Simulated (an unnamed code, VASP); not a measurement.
# Cross-check of GdMn between VASP and the unnamed code, part 2 of 2

Wanted: the spread between two codes on one cell, functional and k mesh. The cell is invented: As first built, before any earlier steps moved the atoms or strained the cell (in the runner's words): it takes the TbMg structure with all of its atoms replaced by other elements, volume scaled by an estimate. It may not be a known or stable phase. The cell is taken from a series of VASP runs on this material, whose earlier steps may have relaxed, scaled or displaced it; both programs get it as it stands. Valence electrons are named where the data sets of a main pair hold unlike numbers.

VASP 6.6.1 and the unnamed code.

So far: The starting structure; VASP: relaxation of cell and atoms, r2SCAN.

### Step 3. The unnamed code: relaxation of cell and atoms, r2SCAN

Level of this step: the unnamed code beside VASP: Kohn-Sham DFT, plane waves, r2SCAN (unnamed code).

The unnamed code runs on its default PAW (the set named soft_2) files.

The same cell, functional, mesh and smearing now go to the unnamed code, which takes its cutoff from its data sets.

The input, input.yaml:

```yaml
crystal:
  lattice:
    - [3.6189852773, 0.0, 0.0]
    - [0.0, 3.6189852773, 0.0]
    - [0.0, 0.0, 3.6189852773]
  atoms:
    - { symbol: Gd, position: [0.5, 0.5, 0.5], spin: 7.0 }
    - { symbol: Mn, position: [0.0, 0.0, 0.0], spin: 4.0 }
hamiltonian:
  xc: r2scan
  pseudopotentials: { kind: paw }
magnetization:
  spin_polarized: true
kpoints:
  mp_grid: { grid: [5, 5, 5] }
scf:
  occupations: { method: gaussian, width: 0.05 }
relax:
  f_tol: 0.01
  max_steps: 60
  cell: { stress_tol: 0.05 }
output:
  forces: true
  stress: true
  write_density: true
  write_potential: true
  elf: true
  volumetric_format: npy
```

Launch:

```
dft run input.yaml --threads 4 --pin off --max-ram 9216MiB --backend cpu --events-out ev --progress --plain --runs-dir out
```

Numbers of over 12 decimals in the logs are rounded to 6 here.

The log of the run:

```text
Engine: dft, aarch64-unknown-linux-gnu
Pseudopotentials: kind: paw
Pseudopotential: Gd, paw, valence charge 18, recommended cutoff 500 eV (meta_gga), Gd.paw
Pseudopotential: Mn, paw, valence charge 15, recommended cutoff 500 eV (meta_gga), Mn.paw
Functional definition: r2SCAN
  parameter k0 = 0.174
  parameter k1 = 0.065
  parameter a1 = 4.9479
  exchange = r2scan_x(k0 = k0, k1 = k1, a1 = a1)
  correlation = r2scan_c
Crystal: 2 atoms, lattice volume = 47.398 Å³
Basis set: ecut = 500 eV, 1213 PW (Γ), exchange–correlation on 108×108×108 points (64 copies of the dense FFT grid, shifted against one another)
Bands: 27, of which v1, the nominal top of the filled ones, is band 17 counted from 1 (16 counted from 0)
Symmetry: 48 space group operations
Space group: Pm-3m (ITA 221), of the structure as read, at distance tolerance 3.6e-5 Å
Magnetic group: BNS 221.92 (UNI 1594), of the structure as read, at distance tolerance 3.6e-5 Å
k-points: 10 of 125
Non-local potential: Gd, projectors of the file, l = 0: 3, l = 1: 2, l = 2: 2, l = 3: 3
Non-local potential: Mn, projectors of the file, l = 0: 3, l = 1: 2, l = 2: 3, l = 3: 1
PAW form: soft (Blöchl's): semilocal exchange-correlation on the pseudo side does not see the compensation charge
PAW frozen core: Gd, regenerated for the run's functional (the file was generated under x = pbe(κ = 0.804, μ = 0.219515), c = pbe(β = 0.066725))
PAW frozen core: Mn, regenerated for the run's functional (the file was generated under x = pbe(κ = 0.804, μ = 0.219515), c = pbe(β = 0.066725))
PAW one-centre angular grid: Gd, 2702 points (default); XC on 224 Gauss nodes
PAW one-centre angular grid: Mn, 590 points (default); XC on 160 Gauss nodes
Initial density: superposition of atomic densities (chi_scale 0.1, normalization cell)
Starting moments: Σ|m| = 11 μB on 2 of 2 sites
Initial wavefunctions: pseudopotential atomic-orbital guess
Functional: x = r2scan, c = r2scan; τ floored in thin density (d = 2e-4 eV/Å³)
iter 1 solved again at ethr=1.79e-3 eV; its pass at ethr=3.10e-3 eV (dr2=5.89e-1 eV) is discarded
SCF iter   1: F=—  HF=-13249.024729 eV  |F-HF|=—  |Δ(HF+E_count)|=         —  Δρ=4.39e-2 (↑2.03e-2 ↓4.39e-2)  dr2=5.74e-1  dr2_τ=1.44e-2  dr2_m=3.86e-1  M=11.080 μB ∫|m|=11.114 μB  β_m=1.00  ethr=1.79e-3  ⟨swp⟩=2.5  Hψ=2902  notcnv=0
Mixer restart at iter 1: flushing history
preconditioner: auto → Resta (q_TF=auto, 2.569 Å⁻¹)  ε∞=6.6  [insulator: Δε(μ)=0.098 eV  Ē_g=10.956 eV  σ=0.050 eV  W_gap=0.68  n_scr=18 (ndim 8)  ℏωp=25.9 eV  f_vac=0.000  D(μ)=2.09/eV (n_scr^D=18)  ε∞_Penn≈6.6]
spin=Collinear: Resta preconditioning applied to the charge; magnetization (m = ρ↑ − ρ↓) channel mixes plain (no charge-response kernel on spin).
SCF iter   2: F=—  HF=-13249.497755 eV  |F-HF|=—  |Δ(HF+E_count)|=   4.73e-1  Δρ=1.76e-2 (↑1.30e-2 ↓1.76e-2)  dr2=4.65e-1  dr2_τ=2.39e-3  dr2_m=1.38e-2  M=11.080 μB ∫|m|=11.213 μB  β_m=1.00  ethr=1.74e-3  ⟨swp⟩=2.8  Hψ=1108  notcnv=0  defer=20  κ⁻¹=1.0e0(r=1)
SCF iter   3: F=—  HF=-13249.753601 eV  |F-HF|=—  |Δ(HF+E_count)|=   2.56e-1  Δρ=1.22e-2 (↑9.47e-3 ↓1.22e-2)  dr2=2.81e-1  dr2_τ=8.10e-4  dr2_m=1.13e-3  M=11.079 μB ∫|m|=11.278 μB  β_m=1.00  ethr=1.41e-3  ⟨swp⟩=2.0  Hψ=833  notcnv=0  defer=30  κ⁻¹=8.9e-2(r=2)
SCF iter   4: F=—  HF=-13250.000416 eV  |F-HF|=—  |Δ(HF+E_count)|=         —  Δρ=3.75e-3 (↑3.75e-3 ↓2.51e-3)  dr2=2.19e-2  dr2_τ=1.48e-4  dr2_m=1.26e-3  M=11.080 μB ∫|m|=11.344 μB  β_m=1.00  ethr=8.53e-4  ⟨swp⟩=3.0  Hψ=1073  notcnv=0  defer=30
Mixer restart at iter 4: flushing history
SCF iter   5: F=—  HF=-13250.007617 eV  |F-HF|=—  |Δ(HF+E_count)|=   7.20e-3  Δρ=2.26e-3 (↑2.26e-3 ↓1.96e-3)  dr2=1.13e-2  dr2_τ=1.07e-4  dr2_m=8.18e-5  M=11.080 μB ∫|m|=11.329 μB  β_m=1.00  ethr=6.63e-5  ⟨swp⟩=2.1  Hψ=924  notcnv=0  defer=29  κ⁻¹=1.0e0(r=1)
SCF iter   6: F=—  HF=-13250.011359 eV  |F-HF|=—  |Δ(HF+E_count)|=   3.74e-3  Δρ=1.30e-3 (↑8.08e-4 ↓1.30e-3)  dr2=1.56e-3  dr2_τ=2.85e-5  dr2_m=1.14e-4  M=11.080 μB ∫|m|=11.322 μB  β_m=1.00  ethr=3.41e-5  ⟨swp⟩=2.0  Hψ=931  notcnv=0  defer=29  κ⁻¹=3.8e-2(r=2)
SCF iter   7: F=—  HF=-13250.012639 eV  |F-HF|=—  |Δ(HF+E_count)|=   1.28e-3  Δρ=6.81e-4 (↑4.64e-4 ↓6.81e-4)  dr2=5.42e-4  dr2_τ=8.57e-6  dr2_m=1.06e-5  M=11.080 μB ∫|m|=11.329 μB  β_m=1.00  ethr=4.73e-6  ⟨swp⟩=2.0  Hψ=942  notcnv=0  defer=29  κ⁻¹=1.2e-2(r=3)
SCF iter   8: F=—  HF=-13250.012956 eV  |F-HF|=—  |Δ(HF+E_count)|=   3.18e-4  Δρ=3.84e-4 (↑3.30e-4 ↓3.84e-4)  dr2=1.94e-4  dr2_τ=2.63e-6  dr2_m=2.92e-6  M=11.080 μB ∫|m|=11.332 μB  β_m=1.00  ethr=1.64e-6  ⟨swp⟩=1.6  Hψ=632  notcnv=0  defer=29  κ⁻¹=5.6e-3(r=4)
SCF iter   9: F=—  HF=-13250.013259 eV  |F-HF|=—  |Δ(HF+E_count)|=   3.03e-4  Δρ=1.58e-4 (↑1.58e-4 ↓1.34e-4)  dr2=2.14e-5  dr2_τ=5.28e-7  dr2_m=4.06e-7  M=11.080 μB ∫|m|=11.332 μB  β_m=1.00  ethr=5.87e-7  ⟨swp⟩=2.0  Hψ=888  notcnv=0  defer=29  κ⁻¹=3.8e-4(r=5)
SCF iter  10: F=—  HF=-13250.013288 eV  |F-HF|=—  |Δ(HF+E_count)|=   2.82e-5  Δρ=8.09e-5 (↑7.68e-5 ↓8.09e-5)  dr2=6.08e-6  dr2_τ=1.82e-7  dr2_m=6.90e-8  M=11.080 μB ∫|m|=11.332 μB  β_m=1.00  ethr=6.48e-8  ⟨swp⟩=2.0  Hψ=836  notcnv=0  defer=29  κ⁻¹=1.5e-4(r=6)
[...]
SCF iter  26: F=—  HF=-13250.254425 eV  |F-HF|=—  |Δ(HF+E_count)|=   1.28e-4  Δρ=4.50e-5 (↑4.50e-5 ↓3.35e-5)  dr2=2.83e-7  dr2_τ=1.86e-8  dr2_m=4.57e-7  M=3.193 μB ∫|m|=11.953 μB  β_m=1.00  ethr=1.13e-8  ⟨swp⟩=2.8  Hψ=898  notcnv=0  defer=44  κ⁻¹=6.9e-5(r=8)
SCF iter  27: F=—  HF=-13250.254444 eV  |F-HF|=—  |Δ(HF+E_count)|=   1.84e-5  Δρ=4.48e-5 (↑4.48e-5 ↓3.44e-5)  dr2=2.65e-7  dr2_τ=2.70e-8  dr2_m=6.19e-7  M=3.193 μB ∫|m|=11.952 μB  β_m=1.00  ethr=8.57e-10  ⟨swp⟩=3.0  Hψ=1040  notcnv=0  defer=44  κ⁻¹=4.6e-6(r=8)
SCF iter  28: F=—  HF=-13250.254444 eV  |F-HF|=—  |Δ(HF+E_count)|=   6.70e-7  Δρ=3.95e-5 (↑3.95e-5 ↓3.26e-5)  dr2=1.80e-7  dr2_τ=2.69e-8  dr2_m=5.20e-7  M=3.193 μB ∫|m|=11.952 μB  β_m=1.00  ethr=8.03e-10  ⟨swp⟩=2.0  Hψ=843  notcnv=0  defer=44  κ⁻¹=1.0e-6(r=8)
SCF iter  29: F=—  HF=-13250.254445 eV  |F-HF|=—  |Δ(HF+E_count)|=   7.90e-7  Δρ=2.05e-5 (↑2.05e-5 ↓1.67e-5)  dr2=4.74e-8  dr2_τ=8.08e-9  dr2_m=1.41e-7  M=3.193 μB ∫|m|=11.953 μB  β_m=1.00  ethr=5.44e-10  ⟨swp⟩=2.3  Hψ=879  notcnv=0  defer=44  κ⁻¹=4.5e-7(r=8)
SCF iter  30: F=-13250.254445 eV  HF=-13250.254445 eV  |F-HF|=8.05e-8  |Δ(HF+E_count)|=   2.69e-7  Δρ=1.32e-5 (↑1.32e-5 ↓1.09e-5)  dr2=2.62e-8  dr2_τ=2.80e-9  dr2_m=5.59e-8  M=3.193 μB ∫|m|=11.953 μB  ethr=1.44e-10  ⟨swp⟩=6.5  Hψ=2980  notcnv=0
SCF 1 converged in 30 iterations: F = -13250.254445 eV  dr2 = 2.62e-8
  greatest PAW one-centre occupation: 1.003 electrons in one spin orbital (limit 2), on the Mn atom at site 1 (counted from 0), in its partial waves of l = 1
relax step   1: F+E_penalty+E_count = -13250.25444547 eV  Δ(F+E_penalty+E_count) = +0.000e0 eV  max|allowed force component| = 1.913e-29 eV/Å  Δτ_max = 0.0000 Å  P = +1.291 GPa  Ω = 47.398 Å³  (30 SCF iters, dr2 threshold 1.00e-7 eV, accepted)
[...]
relax step   2: F+E_penalty+E_count = -13250.25831690 eV  Δ(F+E_penalty+E_count) = -3.871e-3 eV  max|allowed force component| = 7.494e-30 eV/Å  Δτ_max = 0.0000 Å  P = -0.238 GPa  Ω = 48.795 Å³  energy of the carried Pulay correction = -5.667e-4 eV  (12 SCF iters, dr2 threshold 2.00e-7 eV, accepted)
[...]
relax step   3: F+E_penalty+E_count = -13250.25857811 eV  Δ(F+E_penalty+E_count) = -2.612e-4 eV  max|allowed force component| = 1.371e-29 eV/Å  Δτ_max = 0.0000 Å  P = -0.009 GPa  Ω = 48.572 Å³  energy of the carried Pulay correction = -4.774e-4 eV  (10 SCF iters, dr2 threshold 1.42e-7 eV, accepted)
[...]
relax step   4: F+E_penalty+E_count = -13250.25912542 eV  Δ(F+E_penalty+E_count) = -5.473e-4 eV  max|allowed force component| = 3.024e-30 eV/Å  Δτ_max = 0.0000 Å  P = -0.003 GPa  Ω = 48.572 Å³  stress off target by 2.66e-3 GPa  SCF on the basis re-selected at this cell (its energy is not comparable with the rows above)  (24 SCF iters)
basis re-selected at this cell: Δ(F+E_penalty+E_count) = -5.473e-4 eV, ΔP = +0.006 GPa vs the last step (what re-selecting the basis moved, of the pressure what is left beyond the Pulay correction that the steps carried, after the strain that the cell walked since its last selection, with what the two solves' SCF thresholds leave and, on support functions, any second-order correction that the steps lacked; it is no m [...]
SCF converged after 24 iterations
Stability not checked: this state was not tested for a lower state beside it, because the mixer in use, unlike msr1, does not test its closes by its own steps (another_mixer; see scf.mixing.algorithm and scf.lower_state_search)
Magnetization: 3.1926 μB (18.0963 up, 14.9037 down)
Absolute magnetization: 12.0046 μB (∫|ρ↑−ρ↓|, with the PAW one-centre terms)
Spin contamination: 4.3752 ħ² per cell (⟨S²⟩ above its minimum at these occupations)
Per-site moments (μB) at R_I (Å): [(7.286093, 1.303416), (-4.348261, 1.303416)]
Free energy (F): -13250.259125 eV
Harris-Foulkes:  -13250.259125 eV  (|F-HF|=5.46e-12)
Internal energy: -13250.255099 eV  (E = F + TS)
E sigma→0 (E₀):  -13250.257112 eV
Entropy (-TS):   -0.004027 eV (-2.013 meV/atom)
Fermi energy:    12.914184 eV
--- Per-component energies (eV) ---
  E_band       = -330.336235
  E_kinetic    = 701.084948
  E_local      = -4149.469037  (includes V_loc(G=0)·N_el)
  E_nonlocal   = 534.799065
  E_hartree    = 1706.815885
  E_xc         = -333.066199
  E_vxc        = -441.311345  (∫ρ·V_xc dr)
  E_paw        = -7782.183561  (= ΣΔE_a)
  E_vpaw       = -415.423421  (= ΣTr[D̂ρ^β])
  E_aug_tail   = -0.000004  (compensation charges beyond the density's cutoff)
  E_vtau       = 26.351646  (kinetic-family band-sum trace: ∫τ·v_τ [+ j·A + Jᵃ·Aᵃ] dr)
  E_ewald      = -3928.292478
  E_core_change = 0.056282  (= ΣΔE_core)
  E_smearing   = -0.004027  (= −TS)
  E_closure    = -0.000000  (closes the sum)
  Σ components = -13250.259125   (vs F -13250.259125, Δ=0.00e0)
--- Forces (eV/Å), atoms counted from 1 ---
  atom   1  Gd    -0.00000000    -0.00000000     0.00000000
  atom   2  Mn    -0.00000000    -0.00000000     0.00000000
  max |Σ_I F_I| component: 6.57e-30 eV/Å
--- Stress (GPa, compression-positive) ---
       -0.002656      -0.000000      -0.000000
       -0.000000      -0.002656       0.000000
       -0.000000       0.000000      -0.002656
  P = ⅓ Tr σ = -0.0027 GPa (-0.027 kbar)
--- Band table (eV; the first three rows and the last of 20) ---
  k-point 0 ↑: bands = [... 13 lower, 7.5568, 7.5568, 7.5894, 10.8385, 10.8385, 14.3657, 14.3657, 14.3657, ... 6 higher]
  k-point 1 ↑: bands = [... 13 lower, 7.5678, 7.5678, 7.5822, 11.0926, 11.2125, 14.3069, 14.3069, 14.5294, ... 6 higher]
  k-point 2 ↑: bands = [... 13 lower, 7.5947, 7.5947, 8.7805, 10.7202, 12.2238, 13.7463, 14.3308, 14.3308, ... 6 higher]
  k-point 9 ↓: bands = [... 13 lower, 10.8611, 12.0121, 12.0121, 14.1309, 14.6890, 14.6890, 14.6892, 14.7749, ... 6 higher]
--- Relaxed structure (3 steps of the walk, 3 accepted, 1 SCFs on fresh bases) ---
  F+E_penalty+E_count = -13250.25912542 eV   max|allowed force component| = 3.024e-30 eV/Å   (the final SCF, on the basis selected at the relaxed cell)
  cell:  # Å, volume = 48.5720 Å³
    - [3.648619, 0, 0]
    - [0, 3.648619, 0]
    - [0, 0, 3.648619]
  atoms:
    - { symbol: Gd, position: [0.5, 0.5, 0.5] }
    - { symbol: Mn, position: [0, 0, 0] }
```

Wall time 10 s (4 threads of Arm Neoverse V2, shared host); peak memory 0.45 GiB; 35 s of CPU time.

### Step 4. Differences

Known differences besides the potentials themselves: VASP keeps PBE cores, the unnamed code makes them for the functional; both relaxations stop at a tolerance, which leaves soft axes loose, and VASP keeps its plane-wave basis; the data sets hold 33 valence electrons in the unnamed code (on its default PAW (the set named soft_2) files) and 31 in VASP; the cutoff is 500 eV in the unnamed code and 450 eV in VASP; the unnamed code adds a Pulay correction to the stress that steers its cell, VASP none; site moments are counted in spheres of each program's own size. Total energies have different zeros and are not compared.

The two programs side by side:

```
                                         quantity  unnamed  VASP  difference
                                      volume (Å³)   48.57  47.74     +1.74 %
edge a after relaxation, in the typed setting (Å)   3.649  3.628     +0.58 %
                                total moment (μB)    3.19  11.08       -7.89
                               moment on Gd1 (μB)    7.29   6.71       +0.57
                               moment on Mn2 (μB)   -4.35   4.01       -8.36
```

The two runs ended with unlike total or site moments, perhaps in different magnetic states: the unnamed code left the typed order; the other differences may follow from that, so they don't measure the programs' precision. The walks stopped with 0.00 GPa left in the unnamed code and 0.05 GPa in VASP; each walk ends within a tolerance, so the volume difference is uncertain by about these residues over the bulk modulus, most in soft cells.

### Step 5. Other set-ups

Further runs change the set-up of one program: the unnamed code's method, potentials or start, or VASP's data sets, cutoff or form of LDA. The table gives the unnamed code less VASP for each quantity, since a change that brings one quantity closer may part another.

```
                                         run  volume (%)  total moment (μB)  edge a after relaxation, in the typed setting (%)
                                    as above         1.7               -7.9                                               0.58
a start from the moments at which VASP ended         1.7               -7.9                                               0.58
```

The further unnamed-code run took 9.4 s on 4 threads of Arm Neoverse V2, shared host.

### Step 6. Summary of results

```json
{
  "difference in total moment (relaxation of cell and atoms, r2SCAN)": "-7.9 μB",
  "difference in volume (relaxation of cell and atoms, r2SCAN)": "1.7 %"
}
```

What this shows: The difference in volume is 1.7 % (relaxation of cell and atoms, r2SCAN), beyond the 1.2 % picked in this series as the mark of a large difference, as far as the stopping tolerances let one tell. The data sets hold unlike numbers of valence electrons (33 in the unnamed code and 31 in VASP), so part of the differences may come from the potentials. The runs of the relaxation of cell and atoms, r2SCAN pair ended with unlike moments, so it says little about numerical agreement. By the marks of this series, far apart in the relaxation of cell and atoms, r2SCAN pair: the difference in volume, 1.7 %. For relaxation of cell and atoms, r2SCAN, no further run moves any of the tabulated differences by more than a quarter of its size. 1 further pair of this series is not shown here. How closely two codes agree says nothing of how well the functional describes the real material.

### A check: too few bands

The run discussed here is from an earlier part, so its input isn't shown above.

The log of VASP's cell relaxation of GdMn at r2SCAN with PREC = Accurate has this warning:

```text
 -----------------------------------------------------------------------------
|                                                                             |
|           W    W    AA    RRRRR   N    N  II  N    N   GGGG   !!!           |
|           W    W   A  A   R    R  NN   N  II  NN   N  G    G  !!!           |
|           W    W  A    A  R    R  N N  N  II  N N  N  G       !!!           |
|           W WW W  AAAAAA  RRRRR   N  N N  II  N  N N  G  GGG   !            |
|           WW  WW  A    A  R   R   N   NN  II  N   NN  G    G                |
|           W    W  A    A  R    R  N    N  II  N    N   GGGG   !!!           |
|                                                                             |
|     Your highest band is occupied at some k-points! Unless you are          |
|     performing a calculation for an insulator or semiconductor, without     |
|     unoccupied bands, you have included TOO FEW BANDS!! Please increase     |
|     the parameter NBANDS in file INCAR to ensure that the highest band      |
|     is unoccupied at all k-points. It is always recommended to include      |
|     a few unoccupied bands to accelerate the convergence of                 |
|     molecular-dynamics runs (even for insulators or semiconductors),        |
|     since the presence of unoccupied bands improves wavefunction            |
|     prediction and helps to suppress 'band-crossings'.                      |
|                                                                             |
 -----------------------------------------------------------------------------
```

With 22 bands, the top one's occupation isn't zero at some k points. With no empty band above it, the run can't tell whether further states should be occupied. If they should, the Fermi level and all that follows from it are off.

The rerun has more bands. Changes to INCAR:

```diff
-NBANDS = 22
+NBANDS = 40
+KPAR = 2
```

KPAR shares the k points among the ranks. The runs of the test:

| run | bands | volume (Å³/atom) | lattice constant a (Å) | moment of the cell (μB) | largest atomic moment (μB) |
| --- | --- | --- | --- | --- | --- |
| first run | 22 | 23.870 | 3.628 | 11.080 | 6.711 |
| the same again | 22 | 23.871 | 3.628 | 11.080 | 6.711 |
| test | 32 | 23.895 | 3.629 | 11.080 | 6.711 |
| rerun | 40 | 23.870 | 3.628 | 11.080 | 6.711 |

The last two rows agree within 0.026 Å³/atom, 0.002 Å and 0.001 μB. The warning on the bands is gone from the rerun's log. The first run was on 1 MPI rank of AMD EPYC 9R45 (Zen 5), shared host. The new runs used another build of VASP 6.6.1, on 2 MPI ranks of AMD EPYC (Zen 3) in a virtual machine, shared host.

The tabulated results hardly change.

Beside the unnamed code, whose run is unchanged (differences are the unnamed code less VASP):

| quantity | unnamed code | VASP, first | VASP, rerun | difference, first | difference, rerun |
| --- | --- | --- | --- | --- | --- |
| volume (Å³/atom), the unnamed code on PAW | 24.286 | 23.870 | 23.870 | +0.416 | +0.416 |
| moment of the cell (μB), the unnamed code on PAW | 3.193 | 11.080 | 11.080 | -7.887 | -7.887 |

[Lines on the potential files, build, host, timing and source positions are cut from VASP's logs without a mark.]

[Logs are printed without paths, hosts, clocks, repeated set-up lines and the standing remarks that a program may print on its own settings, such as how far it seeks lower states.]

[Hosts, paths, dates, database ids (printed as entryN), source tags and the programs' standing remarks are cut or masked in the printed files.]

[VASP runs that did not converge can be left out without a line of their own.]
